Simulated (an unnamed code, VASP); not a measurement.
# MoS2 in two plane-wave programs, part 2 of 2

Wanted: the spread between two codes on one cell, functional and k mesh. The cell is taken from a series of runs on this material, whose earlier steps may have relaxed, scaled, displaced or heated it; both programs get it as it stands.

VASP 6.6.1 and the unnamed code.

So far: The starting structure; VASP: G0W0 gap, PBE.

## 3. The unnamed code: G0W0 gap, PBE

Level of this step: the unnamed code beside VASP: G0W0 on Kohn-Sham DFT, plane waves, PBE (unnamed code).

The unnamed code runs on its default PAW (the set named soft_2) files.

The same cell, functional and mesh now go to the unnamed code, which takes its cutoff from its data sets.

The input, input.yaml:

```yaml
crystal:
  lattice:
    - [3.1492421942, 0.0, 0.0]
    - [-1.5746210971, 2.7273237428, 0.0]
    - [0.0, 0.0, 12.0904894332]
  atoms:
    - { symbol: Mo, position: [0.3333333333, 0.6666666667, 0.25] }
    - { symbol: Mo, position: [0.6666666667, 0.3333333333, 0.75] }
    - { symbol: S, position: [0.3333333333, 0.6666666667, 0.620491566] }
    - { symbol: S, position: [0.6666666667, 0.3333333333, 0.120491566] }
    - { symbol: S, position: [0.3333333333, 0.6666666667, 0.879508434] }
    - { symbol: S, position: [0.6666666667, 0.3333333333, 0.379508434] }
kpoints:
  mp_grid: { grid: [6, 6, 2] }
hamiltonian:
  xc: pbe
scf:
  occupations: { method: fixed }
gw:
  n_empty_bands: 175
  ecut_chi: 80
  qp_bands: [v2, c2]
  qp_kpoints: band_edges
  screening: { model: contour_deformation }
```

Launch:

```bash
$ dft run input.yaml --threads 3 --pin off --max-ram 92160MiB --backend cuda --devices 1 --max-vram 13GiB --events-out ev --progress --plain --runs-dir out
```

Numbers of over 12 decimals in the logs are rounded to 6 here.

Log:

```text
GPUs: using 1 of 1 available (devices: 1).
Engine: dft, x86_64-unknown-linux-gnu
Pseudopotentials: kind: paw
Pseudopotential: Mo, paw, valence charge 14, recommended cutoff 420 eV (normal), Mo.paw
Pseudopotential: S, paw, valence charge 6, recommended cutoff 420 eV (normal), S.paw
Functional definition: PBE
  parameter kappa = 0.804
  parameter beta = 0.066725
  exchange = pbe_x(kappa = kappa, mu = beta*pi^2/3)
  correlation = pbe_c(beta = beta)
device memory: the entry about to start is reckoned to put 1.0 GiB on a device that reports 47.3 GiB free (of which the cap on the GPU budget leaves the run 13.0 GiB)
GPU FFT provider: cuFFT
GPU libraries: cuBLAS 13.8.2, cuFFT 12.4.0, cuSOLVER 12.3.4
Crystal: 6 atoms, lattice volume = 103.845 Å³
Basis set: ecut = 420 eV, 2009 PW (Γ)
Bands: 32, of which v1, the nominal top of the filled ones, is band 26 counted from 1 (25 counted from 0)
Symmetry: 24 space group operations
Space group: P63/mmc (ITA 194), of the structure as read, at distance tolerance 4.7e-5 Å
k-points: 14 of 72
Non-local potential: Mo, projectors of the file, l = 0: 3, l = 1: 2, l = 2: 2, l = 3: 1
Non-local potential: S, projectors of the file, l = 0: 2, l = 1: 2, l = 2: 2
PAW form: soft (Blöchl's): semilocal exchange-correlation on the pseudo side does not see the compensation charge
PAW one-centre angular grid: Mo, 590 points (default); XC on 64 Gauss nodes
PAW one-centre angular grid: S, 110 points (default); XC on 64 Gauss nodes
Initial density: superposition of atomic densities (neutral atoms: chi_scale 0, normalization atom), corrected by the library's trained network
Initial wavefunctions: pseudopotential atomic-orbital guess
GPU buffer pool allocated for 46656 grid points (all kernels)
GPU transforms: local potential and band sums: pruned to the plane-wave sphere, on 24×24×81
Functional: x = pbe(κ = 0.804, μ = 0.219515), c = pbe(β = 0.066725)
SCF iter   1: F=—  HF=-13525.458646 eV  |F-HF|=—  |Δ(HF+E_count)|=         —  Δρ=5.65e-3  dr2=8.99e-3  ethr=1.77e-3  ⟨swp⟩=5.0  Hψ=1663  notcnv=0  defer=42
preconditioner: auto → Resta (q_TF=auto, 2.431 Å⁻¹)  ε∞=8.8  [insulator: Δε(μ)=0.788 eV  Ē_g=7.836 eV  n_scr=26 (ndim 8)  ℏωp=21.9 eV  f_vac=0.010  ε∞_Penn≈8.8]
SCF iter   2: F=—  HF=-13525.467503 eV  |F-HF|=—  |Δ(HF+E_count)|=   8.86e-3  Δρ=3.24e-3  dr2=2.56e-3  ethr=1.73e-5  ⟨swp⟩=2.1  Hψ=843  notcnv=0  defer=54
SCF iter   3: F=—  HF=-13525.472292 eV  |F-HF|=—  |Δ(HF+E_count)|=   4.79e-3  Δρ=9.31e-4  dr2=1.85e-3  ethr=4.92e-6  ⟨swp⟩=2.0  Hψ=683  notcnv=0  defer=54
SCF iter   4: F=—  HF=-13525.472145 eV  |F-HF|=—  |Δ(HF+E_count)|=   1.47e-4  Δρ=1.25e-4  dr2=1.64e-5  ethr=3.57e-6  ⟨swp⟩=2.1  Hψ=575  notcnv=0  defer=52
SCF iter   5: F=—  HF=-13525.472155 eV  |F-HF|=—  |Δ(HF+E_count)|=   9.95e-6  Δρ=5.26e-5  dr2=2.57e-6  ethr=3.16e-8  ⟨swp⟩=2.0  Hψ=642  notcnv=0  defer=6
SCF iter   6: F=—  HF=-13525.472156 eV  |F-HF|=—  |Δ(HF+E_count)|=   1.87e-6  Δρ=9.46e-6  dr2=1.02e-7  ethr=4.95e-9  ⟨swp⟩=2.0  Hψ=638  notcnv=0  defer=6
SCF iter   7: F=-13525.472157 eV  HF=-13525.472157 eV  |F-HF|=2.60e-9  |Δ(HF+E_count)|=   6.88e-8  Δρ=2.42e-6  dr2=5.12e-9  ethr=1.92e-10  ⟨swp⟩=4.8  Hψ=1325  notcnv=0
SCF 1 converged in 7 iterations: F = -13525.472157 eV  dr2 = 5.12e-9
  greatest PAW one-centre occupation: 0.998 electrons in one spin orbital (limit 2), on the Mo atom at site 1 (counted from 0), in its partial waves of l = 0
device memory: the entry about to start is reckoned to put 1.1 GiB (of the 1.2 GiB reckoned in all, the device holds 0.1 GiB already) on a device that reports 43.8 GiB free (of which the cap on the GPU budget leaves the run 12.9 GiB)
NSCF: frozen V_eff on 14 k-points, pencils in batches of 32, up to order 128
the band table was solved once the SCF had ended and its energy, with any forces and stress, was formed, with the checks that follow a solve (1758 applications of the Hamiltonian). They found nothing against the state; the energy, forces and stress were not computed again (output.eigenvalues in the input reference)
device memory: the entry about to start is reckoned to put 4.0 GiB on a device that reports 43.7 GiB free (of which the cap on the GPU budget leaves the run 13.0 GiB)
NSCF: frozen V_eff on 14 k-points
G₀W₀ screening: q 1/14
[... further progress lines ...]
SCF converged after 7 iterations
Free energy (F): -13525.472157 eV
Harris-Foulkes:  -13525.472157 eV  (|F-HF|=2.60e-9)
Internal energy: -13525.472157 eV  (E = F + TS)
E sigma→0 (E₀):  -13525.472157 eV
Fermi energy:    11.469935 eV
--- Per-component energies (eV) ---
  E_band       = -286.743543
  E_kinetic    = 1314.475318
  E_local      = -3761.247790  (includes V_loc(G=0)·N_el)
  E_nonlocal   = 398.557786
  E_hartree    = 1439.896094
  E_xc         = -758.061639
  E_vxc        = -811.470404  (∫ρ·V_xc dr)
  E_paw        = -8803.192711  (= ΣΔE_a)
  E_vpaw       = -306.849070  (= ΣTr[D̂ρ^β])
  E_aug_tail   = 0.000084  (compensation charges beyond the density's cutoff)
  E_ewald      = -3355.899299
  E_smearing   = -0.000000  (= −TS)
  E_closure    = -0.000000  (closes the sum)
  Σ components = -13525.472157   (vs F -13525.472157, Δ=0.00e0)
--- Band table (eV; the first three rows and the last of 14) ---
  k-point 0: bands = [... 22 lower, 9.3073, 10.1849, 10.3622, 11.4699, 13.5509, 13.5509, 13.5864, 13.5864, ... 2 higher]
  k-point 1: bands = [... 22 lower, 9.2769, 9.2769, 11.2031, 11.2031, 13.5545, 13.5545, 13.5545, 13.5545, ... 2 higher]
  k-point 2: bands = [... 22 lower, 9.3440, 10.1730, 10.3071, 10.6290, 12.9272, 13.2679, 13.3204, 13.5258, ... 2 higher]
  k-point 13: bands = [... 22 lower, 8.4995, 8.4995, 10.7133, 10.7133, 12.5290, 12.5290, 13.6845, 13.6845, ... 2 higher]
--- G₀W₀: contour deformation, 7 samples at zero and on the imaginary axis and 1 off it, 72 q-points, 175 empty bands' worth ---
  eigenvalues of the whole cell's RPA ε∞ on this k-mesh (on a slab, of 1 + 4πα/V) = 6.9587, 15.6126, 15.6126; static W/v taken at q = 0 is 0.068243
  bands read: the sum over 201 bands ends inside a degenerate multiplet in 7 slots, whose members it reads at an even weight; the widest, k=1: bands 199 to 202 (counted from 1) at 3/4 each
  gw.qp_kpoints: band_edges: 12 of 14 stored k-points solved, in 1 pass; an edge of the gap read off the rows below is read off those points alone
    valence top: of the k-points left out ik 7 came nearest to being solved in a further pass, in band 25 (counted from 1, as in the quasiparticle table): it holds the edge there only if its correction is more favourable than any solved in that band by at least 1.394 eV; those differ by 0.365 eV
    conduction bottom: of the k-points left out ik 5 came nearest to being solved in a further pass, in band 27 (counted from 1, as in the quasiparticle table): it holds the edge there only if its correction is more favourable than any solved in that band by at least 0.756 eV; those differ by 0.278 eV
    ik  band        ε_KS         Σx   Σc(E_QP)       V_xc       Z   E_QP_lin       E_QP  E_QP is
     0    25     10.3622   -18.6158     2.2073   -16.2913  0.7525    10.2448    10.2451  root
     0    26     11.4699   -19.7771     0.7720   -19.2399  0.7450    11.7043    11.7048  root
     0    27     13.5509   -13.8173    -4.0932   -18.5517  0.7451    14.2005    14.1920  root
     0    28     13.5509   -13.8173    -4.0932   -18.5517  0.7451    14.2005    14.1920  root
     1    25     11.2031   -19.4780     1.0537   -18.5976  0.7465    11.3761    11.3764  root
     1    26     11.2031   -19.4780     1.0537   -18.5976  0.7465    11.3761    11.3764  root
     1    27     13.5545   -13.7551    -4.0817   -18.4686  0.7447    14.1947    14.1864  root
     1    28     13.5545   -13.7551    -4.0817   -18.4686  0.7447    14.1947    14.1864  root
     2    25     10.3071   -18.6345     2.1958   -16.3327  0.7514    10.2010    10.2012  root
     2    26     10.6290   -19.3932     1.1670   -18.4072  0.7423    10.8095    10.8100  root
     2    27     12.9272   -13.6807    -3.8659   -18.0916  0.7456    13.4777    13.4722  root
     2    28     13.2679   -14.0984    -3.8687   -18.5461  0.7380    13.8542    13.8468  root
     3    25     10.5913   -19.3960     1.3113   -18.2369  0.7430    10.7431    10.7434  root
     3    26     10.5913   -19.3960     1.3113   -18.2369  0.7430    10.7431    10.7434  root
     3    27     13.1451   -13.9382    -4.0109   -18.5401  0.7442    13.7431    13.7360  root
     3    28     13.1451   -13.9382    -4.0109   -18.5401  0.7442    13.7431    13.7360  root
     4    25      9.5541   -18.5622     1.5968   -17.0561  0.7334     9.6446     9.6449  root
     4    26      9.8615   -19.1095     1.5203   -17.7176  0.7371     9.9896     9.9899  root
     4    27     12.8021   -14.3125    -4.0891   -19.0150  0.7428    13.4229    13.4156  root
     4    28     12.9241   -15.3552    -4.1141   -20.1620  0.7368    13.6269    13.6168  root
     6    25      9.9754   -17.6899     1.6052   -16.0347  0.7511     9.9255     9.9255  root
     6    26     10.1271   -18.4942     1.4704   -17.0792  0.7466    10.1825    10.1825  root
     6    27     13.0747   -16.7014    -4.4961   -21.9989  0.7281    13.8919    13.8762  root
     6    28     13.1307   -16.6574    -4.5298   -21.9832  0.7269    13.9428    13.9267  root
[...]
12    25     10.6266   -19.0925     0.7692   -18.5539  0.7445    10.8566    10.8572  root
    12    26     10.8278   -19.5529     0.6983   -19.1256  0.7445    11.0981    11.0989  root
    12    27     12.5269   -16.1420    -3.7604   -20.5942  0.7403    13.2269    13.2187  root
    12    28     12.5269   -16.1420    -3.7604   -20.5942  0.7403    13.2269    13.2187  root
    13    25     10.7133   -19.2543     0.7275   -18.7747  0.7447    10.9605    10.9612  root
    13    26     10.7133   -19.2543     0.7275   -18.7747  0.7447    10.9605    10.9612  root
    13    27     12.5290   -16.1346    -3.7596   -20.5853  0.7404    13.2283    13.2200  root
    13    28     12.5290   -16.1346    -3.7596   -20.5853  0.7404    13.2283    13.2200  root
```

Run time: 20 s. Hardware: 1 × NVIDIA H100 80GB HBM3 (shared by up to 6 runs) with 3 threads of AMD EPYC 7R13 (Zen 3), shared host; peak memory 1.2 GiB.

Reading the cycles: dr2 is the Hartree energy of the density residual (eV), the measure of convergence; HF is the Harris–Foulkes estimate of the energy, which meets the free energy F at convergence.

## 4. Comparison

Known differences besides the potentials themselves: fixed occupations in the unnamed code, narrow Gaussian smearing in VASP; the cutoff is 420 eV in the unnamed code and 370 eV in VASP; the unnamed code integrates over frequency by contour deformation, VASP on a grid of NOMEGA points; the unnamed code's G0W0 levels solve the quasiparticle equation, VASP's are linearised. Total energies have different zeros and are not compared.

The two programs side by side:

```tsv
quantity	unnamed code	VASP	difference
G0W0 gap on the mesh (eV)	1.07	1.14	-0.07
Kohn-Sham gap under it (eV)	0.79	0.78	0.00
```

VASP's log warns that its frequency grid doesn't suit quasiparticle energies on this mesh.

## 5. What came out

| Item | Value |
| --- | --- |
| difference in G0W0 gap on the mesh (G0W0 gap, PBE) | -0.068 eV |

In words: The difference in G0W0 gap on the mesh is -0.068 eV (G0W0 gap, PBE). Such differences can come from data sets, numerical settings and the points named under the comparisons, not from the functional's error against experiment.

## Rerun on a finer frequency grid

The run discussed here is from an earlier part, so its input isn't shown above.

The log of VASP's G0W0 run flags a fault:

```text
 -----------------------------------------------------------------------------
|                                                                             |
|           W    W    AA    RRRRR   N    N  II  N    N   GGGG   !!!           |
|           W    W   A  A   R    R  NN   N  II  NN   N  G    G  !!!           |
|           W    W  A    A  R    R  N N  N  II  N N  N  G       !!!           |
|           W WW W  AAAAAA  RRRRR   N  N N  II  N  N N  G  GGG   !            |
|           WW  WW  A    A  R   R   N   NN  II  N   NN  G    G                |
|           W    W  A    A  R    R  N    N  II  N    N   GGGG   !!!           |
|                                                                             |
|     Automatic setting of frequency mesh for GW failed. Frequency mesh       |
|     properly not suitable for determining QP energies. Consider             |
|     increasing number of kpoints.                                           |
|                                                                             |
 -----------------------------------------------------------------------------
```

The input set NOMEGA = 64 and nothing else about the grid, which reaches 385 eV with a spacing of 0.59 eV near 10 eV. Its first step, 0.69 eV, is too large beside a starting gap of 0.78 eV. The warning suggests more k points, but the grid itself can be refined on the same mesh. A coarse grid also brings a wide broadening, because the default CSHIFT goes as OMEGAMAX/NOMEGA, and that shifts the quasiparticle levels.

The rerun takes more frequencies, sets the end of the grid's dense part (OMEGAMAX), and fixes CSHIFT so that grid and broadening can be tested one at a time. After a fresh ground state and empty bands, the GW step runs with these changes:

```diff
-NOMEGA = 64
+NOMEGA = 384
+MAXMEM = 1400
+OMEGAMAX = 30
+CSHIFT = 0.2
```

MAXMEM only caps each rank's memory. Started by `mpirun -np 16 vasp_std`, it gives these band edges in OUTCAR:

```text
 k-point   1 :       0.0000    0.0000    0.0000
  band No.  KS-energies  QP-energies   sigma(KS)   V_xc(KS)     V^pw_x(r,r')   Z            occupation Imag(sigma)
    ...
     26       7.9274       8.1744     -15.9732     -16.3040     -16.8333       0.7465       2.0000       0.0198
    ...
 k-point   5 :       0.1667    0.1667    0.0000
  band No.  KS-energies  QP-energies   sigma(KS)   V_xc(KS)     V^pw_x(r,r')   Z            occupation Imag(sigma)
    ...
     27       8.7121       9.2428     -14.3652     -15.0685     -10.8931       0.7546       0.0000      -0.0342
```

All runs of the test:

| run | NOMEGA | OMEGAMAX (eV) | CSHIFT (eV) | spacing near 10 eV (eV) | grid warning | gap (eV) |
| --- | --- | --- | --- | --- | --- | --- |
| first run | 64 | default | default | 0.59 | yes | 1.143 |
| the same again | 64 | default | default | 0.59 | yes | 1.143 |
| test | 192 | 30 | 0.4 | 0.31 | no | 1.081 |
| test | 192 | 30 | 0.2 | 0.31 | no | 1.070 |
| rerun | 384 | 30 | 0.2 | 0.15 | no | 1.068 |

Doubling the grid from 192 to 384 points moves the gap by 1 meV, and the warning is gone. Halving the broadening from 0.4 to 0.2 eV moves it by 11 meV. That leaves about 0.02 eV of doubt from the frequency integration. Differences are taken before rounding. The first run was on 8 MPI ranks of Intel Xeon 6975P-C (Granite Rapids), shared host. The new runs used another build of VASP 6.6.1, on 16 MPI ranks of AMD EPYC (Zen 3) in a virtual machine, shared host.

The quasiparticle gap on this mesh is 1.07 eV, not 1.14 eV: the first grid put it 0.07 eV (7 %) too high. The GW correction to the starting gap is +0.28 eV in place of +0.36 eV. Any other number that rests on VASP's first quasiparticle levels is still that of the coarse grid. Convergence in the bands, the response cutoff and the k mesh is a separate matter, which this test doesn't settle.

Beside the unnamed code, whose run is unchanged:

| quantity (eV) | unnamed code | VASP, first | VASP, rerun | difference, first | difference, rerun |
| --- | --- | --- | --- | --- | --- |
| G0W0 gap | 1.07 | 1.14 | 1.07 | -0.07 | +0.01 |

The two programs' G0W0 gaps were 0.07 eV apart, and now are 0.01 eV apart. Most of the first difference came from VASP's frequency grid.

[Lines on the potential files, build, host, timing and source positions are cut from VASP's logs without a mark.]

[Logs are printed without paths, hosts, clocks, repeated set-up lines and the standing remarks that a program may print on its own settings, such as how far it seeks lower states.]

[Hosts, paths, dates, database ids (printed as entryN), source tags and the programs' standing remarks are cut or masked in the printed files.]
